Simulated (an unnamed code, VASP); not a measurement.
**AsOF3: VASP beside the unnamed code**

One calculation is typed for both programs; each brings its own data sets. How far apart do they land? Of the first pair: The structure shown is the start of the unnamed-code relaxation below; VASP solves that cell, so the two are compared at the walk's first step.

Method: plane waves, with VASP 6.6.1 beside it; PBE, in the unnamed code.

## (1) Starting point

The cell holds 5 atoms: 1 As, 3 F and 1 O. Cell: a = 3.940 Å, b = 5.353 Å, c = 31.000 Å, α = 90.0°, β = 90.0°, γ = 42.6°. Vacuum lies along c. The height across the vacuum is the one that the program set for its solve, not the one typed.

## (2) the unnamed code: relaxation, PBE

The unnamed code runs on its default PAW (the set named soft_2) files.

The two programs are compared at the cell with which this relaxation starts, whose forces are those of its first step.

File input.yaml:

```yaml
crystal:
  lattice:
    - [3.93956149, 0.0, 0.0]
    - [3.93956149, 3.62421871, 0.0]
    - [0.0, 0.0, 19.78087]
  atoms:
    - { symbol: As, position: [0.0, 0.0, 0.5] }
    - { symbol: F, position: [0.0, 0.0, 0.59099375] }
    - { symbol: F, position: [0.5, 0.0, 0.5] }
    - { symbol: F, position: [0.0, 0.0, 0.40900625] }
    - { symbol: O, position: [0.5, 0.5, 0.5] }
  periodic: [true, true, false]
kpoints:
  mp_grid: { grid: [10, 10, 1] }
scf:
  occupations: { method: fermi_dirac, width: 0.05 }
hamiltonian:
  xc: pbe
  pseudopotentials: { kind: paw }
output:
  forces: true
  stress: true
relax:
  f_tol: 0.02
  max_steps: 50
  cell: {}
```

Command:

```console
> dft run input.yaml --threads 4 --pin off --max-ram 8192MiB --backend cpu --events-out ev --progress --plain --runs-dir out
```

Numbers of over 12 decimals in the logs are rounded to 6 here.

Log:

```text
Warning: crystal.periodic: the lattice vector that does not repeat stood 0.000° off the slab's normal, 19.781 Å along it as the deck builds it. The run solves the slab on a vector along the normal, 31.000 Å long, with every atom where it was (on the deck's vector they left 16.18 Å outside them, and the widest stretch free of ions among them is 1.80 Å). A fractional position that the run reports is one of the run's ce [...]
crystal.periodic: the lattice vector that does not repeat stood 0.000° off the slab's normal, 19.781 Å along it as the deck builds it. The run solves the slab on a vector along the normal, 31.000 Å long, with every atom where it was (on the deck's vector they left 16.18 Å outside them, and the widest stretch free of ions among them is 1.80 Å). A fractional position that the run reports is one of the run's cell, which [...]
Engine: dft, x86_64-unknown-linux-gnu
Pseudopotentials: kind: paw
Pseudopotential: As, paw, valence charge 15, recommended cutoff 420 eV (normal), As.paw
Pseudopotential: F, paw, valence charge 7, recommended cutoff 420 eV (normal), F.paw
Pseudopotential: O, paw, valence charge 6, recommended cutoff 420 eV (normal), O.paw
Functional definition: PBE
  parameter kappa = 0.804
  parameter beta = 0.066725
  exchange = pbe_x(kappa = kappa, mu = beta*pi^2/3)
  correlation = pbe_c(beta = beta)
Crystal: 5 atoms, lattice volume = 442.609 Å³
Basis set: ecut = 420 eV, 8607 PW (Γ), exchange–correlation on 54×72×432 points (8 copies of the dense FFT grid, shifted against one another)
Bands: 26, of which v1, the nominal top of the filled ones, is band 21 counted from 1 (20 counted from 0)
Symmetry: 8 space group operations
Space group: Pmmm (ITA 47), of the structure as read, at distance tolerance 7.6e-5 Å
k-points: 36 of 100
Non-local potential: As, projectors of the file, l = 0: 2, l = 1: 2, l = 2: 3, l = 3: 1
Non-local potential: F, projectors of the file, l = 0: 2, l = 1: 2, l = 2: 1
Non-local potential: O, projectors of the file, l = 0: 2, l = 1: 2, l = 2: 1
PAW form: soft (Blöchl's): semilocal exchange-correlation on the pseudo side does not see the compensation charge
PAW one-centre angular grid: As, 590 points (default); XC on 64 Gauss nodes
PAW one-centre angular grid: F, 110 points (default); XC on 64 Gauss nodes
PAW one-centre angular grid: O, 110 points (default); XC on 64 Gauss nodes
Initial density: superposition of atomic densities (neutral atoms: chi_scale 0, normalization atom), corrected by the library's trained network
Initial wavefunctions: pseudopotential atomic-orbital guess
Functional: x = pbe(κ = 0.804, μ = 0.219515), c = pbe(β = 0.066725)
SCF iter   1: F=—  HF=-7845.555690 eV  |F-HF|=—  |Δ(HF+E_count)|=         —  Δρ=3.89e-3  dr2=5.31e-2  ethr=1.77e-3  ⟨swp⟩=8.4  Hψ=5250  notcnv=0
[...]
relax step   4: F+E_penalty+E_count = -7845.81718216 eV  Δ(F+E_penalty+E_count) = -4.958e-3 eV  max|allowed force component| = 2.157e-3 eV/Å  Δτ_max = 0.0118 Å  P = +0.028 N/m  Ω = 422.454 Å³  energy of the carried Pulay correction = +1.523e-2 eV  fix = [c, alpha, beta]  reactions: c +0.000 N/m  (6 SCF iters, dr2 threshold 5.00e-7 eV, accepted)
[...]
relax step   5: F+E_penalty+E_count = -7845.80692133 eV  Δ(F+E_penalty+E_count) = +1.026e-2 eV  max|allowed force component| = 2.014e-3 eV/Å  Δτ_max = 0.0000 Å  P = -0.168 N/m  Ω = 422.454 Å³  fix = [c, alpha, beta]  reactions: c -0.000 N/m  stress off target by 2.24e-1 N/m on what of the cell is left free  SCF on the basis re-selected at this cell (its energy is not comparable with the rows above)  (8 SCF iters)
[...]
relax step   6: F+E_penalty+E_count = -7845.80768603 eV  Δ(F+E_penalty+E_count) = -7.647e-4 eV  max|allowed force component| = 7.575e-4 eV/Å  Δτ_max = 0.0000 Å  P = -0.008 N/m  Ω = 421.647 Å³  energy of the carried Pulay correction = +6.171e-4 eV  fix = [c, alpha, beta]  reactions: c -0.000 N/m  (5 SCF iters, dr2 threshold 6.80e-8 eV, accepted)
[...]
relax step   7: F+E_penalty+E_count = -7845.80705479 eV  Δ(F+E_penalty+E_count) = +6.312e-4 eV  max|allowed force component| = 7.127e-4 eV/Å  Δτ_max = 0.0000 Å  P = -0.015 N/m  Ω = 421.647 Å³  fix = [c, alpha, beta]  reactions: c -0.000 N/m  stress off target by 1.61e-2 N/m on what of the cell is left free  SCF on the basis re-selected at this cell (its energy is not comparable with the rows above)  (6 SCF iters)
basis re-selected at this cell: Δ(F+E_penalty+E_count) = +6.312e-4 eV, ΔP = -0.007 N/m vs the last step (what re-selecting the basis moved, of the pressure what is left beyond the Pulay correction that the steps carried, after the strain that the cell walked since its last selection, with what the two solves' SCF thresholds leave and, on support functions, any second-order correction that the steps lacked; it is no m [...]
SCF converged after 6 iterations
Free energy (F): -7845.807055 eV
Harris-Foulkes:  -7845.807055 eV  (|F-HF|=3.64e-12)
Internal energy: -7845.807055 eV  (E = F + TS)
E sigma→0 (E₀):  -7845.807055 eV
Entropy (-TS):   -0.000000 eV (-0.000 meV/atom)
Fermi energy:    -8.171380 eV
--- Per-component energies (eV) ---
  E_band       = -1006.132790
  E_kinetic    = 895.621555
  E_local      = -81300.003245  (includes V_loc(G=0)·N_el)
  E_nonlocal   = -393.443198
  E_hartree    = 40141.938892
  E_xc         = -387.333632
  E_vxc        = -474.321804  (∫ρ·V_xc dr)
  E_paw        = -2604.766101  (= ΣΔE_a)
  E_vpaw       = -17.872452  (= ΣTr[D̂ρ^β])
  E_aug_tail   = 0.008750  (compensation charges beyond the density's cutoff)
  E_ewald      = 35802.169925
  E_smearing   = -0.000000  (= −TS)
  E_closure    = -0.000000  (closes the sum)
  Σ components = -7845.807055   (vs F -7845.807055, Δ=0.00e0)
--- Forces (eV/Å), atoms counted from 1 ---
  atom   1  As    -0.00000000     0.00000000     0.00000000
  atom   2  F      0.00000000     0.00000000     0.00071271
  atom   3  F     -0.00000000    -0.00000000     0.00000000
  atom   4  F     -0.00000000    -0.00000000    -0.00071271
  atom   5  O      0.00000000     0.00000000     0.00000000
  max |Σ_I F_I| component: 1.20e-28 eV/Å
--- 2D stress c σ (N/m, compression-positive) ---
       -0.016079      -0.000000      -0.000000
       -0.000000      -0.014848      -0.000000
        0.000000       0.000000       0.000000
  P = ½ c Tr σ = -0.0155 N/m
--- Relaxed structure (5 steps of the walk, 5 accepted, 2 SCFs on fresh bases) ---
  F+E_penalty+E_count = -7845.80705479 eV   max|allowed force component| = 7.127e-4 eV/Å   (the final SCF, on the basis selected at the relaxed cell)
  cell:  # Å, volume = 421.6465 Å³
    - [3.900828, 0, 0.0]
    - [3.900828, 3.486854, 0.0]
    - [0.0, 0.0, 30.99974215825]
  atoms:
    - { symbol: As, position: [0, 0, 0.319049] }
    - { symbol: F, position: [0, 0, 0.374695] }
    - { symbol: F, position: [0.5, 0.0, 0.319049] }
    - { symbol: F, position: [0, 0, 0.263402] }
    - { symbol: O, position: [0.500000, 0.500000, 0.319049] }
```

The job ended after 17 s (4 threads of AMD EPYC 9R45 (Zen 5), shared host; peak memory 0.99 GiB).

## (3) VASP: single point, PBE, start cell, pair 1

The same cell, functional, mesh and smearing now go to VASP, with its own data sets.

Lines of VASP's logs that name or quote its potential files are left out.

File INCAR:

```
SYSTEM = AsOF3
PREC = Accurate
ENCUT = 520
EDIFF = 1E-06
NELM = 120
ISMEAR = -1
SIGMA = 0.05
LREAL = .FALSE.
ALGO = Normal
GGA = PE
NBANDS = 22
LORBIT = 11
LWAVE = .FALSE.
LCHARG = .FALSE.
ISIF = 2
LDIPOL = .TRUE.
IDIPOL = 3
DIPOL = 0.5 0.5 0.319
LVHAR = .TRUE.
LASPH = .TRUE.
GGA_COMPAT = .FALSE.
EFERMI = MIDGAP
NELMDL = -8
KPAR = 2
```

File POSCAR:

```
AsOF3
1.0
    3.9395610000      0.0000000000      0.0000000000
    3.9395610000      3.6242190000      0.0000000000
    0.0000000000      0.0000000000     30.9997420000
As F O
1 3 1
Direct
    0.0000000000      0.0000000000      0.3190489456
    0.0000000000      0.0000000000      0.3771118805
    0.5000001269      0.0000000000      0.3190489456
    0.0000000000      0.0000000000      0.2609860108
    0.5000001380      0.4999998620      0.3190489456
```

File KPOINTS:

```
Automatic mesh
0
Gamma
10 10 1
0 0 0
```

PAW data sets: As, F and O (PBE family, release 64).

Command:

```console
> mpirun -np 2 vasp_std
```

Log:

```text
[banner, memory and clock lines left out]
running    2 mpi-ranks, on    1 nodes
 distrk:  each k-point on    1 cores,    2 groups
 distr:  one band on    1 cores,    1 groups

 POSCAR found type information on POSCAR AsF O
 POSCAR found :  3 types and       5 ions
 LDA part: xc-table for (Slater+PW92), standard interpolation
 POSCAR, INCAR and KPOINTS ok, starting setup
 FFT: planning ... GRIDC
 FFT: planning ... GRID_SOFT
 FFT: planning ... GRID
 WAVECAR not read
 entering main loop
       N       E                     dE             d eps       ncg     rms          rms(c)
DAV:   1     0.321249794432E+03    0.32125E+03   -0.11941E+04  1944   0.104E+03
DAV:   2     0.276487344392E+02   -0.29360E+03   -0.28082E+03  2582   0.241E+02
DAV:   3    -0.257860476176E+02   -0.53435E+02   -0.52835E+02  1836   0.125E+02
DAV:   4    -0.269139976985E+02   -0.11280E+01   -0.11195E+01  1908   0.205E+01
DAV:   5    -0.269394386073E+02   -0.25441E-01   -0.25401E-01  1842   0.280E+00
DAV:   6    -0.269401266160E+02   -0.68801E-03   -0.68683E-03  1860   0.453E-01
DAV:   7    -0.269401565613E+02   -0.29945E-04   -0.29944E-04  1846   0.800E-02
DAV:   8    -0.269401576509E+02   -0.10896E-05   -0.10894E-05  1766   0.147E-02    0.123E+01
DAV:   9    -0.229459013452E+02    0.39943E+01   -0.13729E+01  1812   0.248E+01    0.469E+00
DAV:  10    -0.228115030225E+02    0.13440E+00   -0.55410E-01  1938   0.559E+00    0.245E+00
DAV:  11    -0.227538390040E+02    0.57664E-01   -0.12981E-01  1938   0.277E+00    0.709E-01
DAV:  12    -0.227541758710E+02   -0.33687E-03   -0.13870E-02  1988   0.104E+00    0.168E-01
DAV:  13    -0.227546105296E+02   -0.43466E-03   -0.15088E-03  1912   0.319E-01    0.972E-02
DAV:  14    -0.227551260968E+02   -0.51557E-03   -0.36457E-04  1860   0.145E-01    0.381E-02
[...]
DAV:  18    -0.227560833187E+02   -0.17224E-03   -0.41014E-05  1860   0.413E-02    0.478E-03
DAV:  19    -0.227561144611E+02   -0.31142E-04   -0.47964E-06  1938   0.147E-02    0.316E-03
DAV:  20    -0.227561558007E+02   -0.41340E-04   -0.19556E-06  1612   0.981E-03    0.143E-03
DAV:  21    -0.227561665494E+02   -0.10749E-04   -0.26277E-07  1356   0.344E-03    0.879E-04
DAV:  22    -0.227561771168E+02   -0.10567E-04   -0.30572E-07  1170   0.303E-03    0.373E-04
DAV:  23    -0.227561796044E+02   -0.24876E-05   -0.69751E-08  1314   0.127E-03    0.203E-04
DAV:  24    -0.227561812165E+02   -0.16121E-05   -0.48723E-08  1098   0.112E-03    0.177E-04
DAV:  25    -0.227561813511E+02   -0.13463E-06   -0.10341E-08  1344   0.593E-04
   1 F= -.22756181E+02 E0= -.22755371E+02  d E =-.162058E-02
```

[end of part 1 of 2]

[Lines on the potential files, build, host, timing and source positions are cut from VASP's logs without a mark.]

[Logs are printed without paths, hosts, clocks, repeated set-up lines and the standing remarks that a program may print on its own settings, such as how far it seeks lower states.]

[Hosts, paths, dates, database ids (printed as entryN), source tags and the programs' standing remarks are cut or masked in the printed files.]
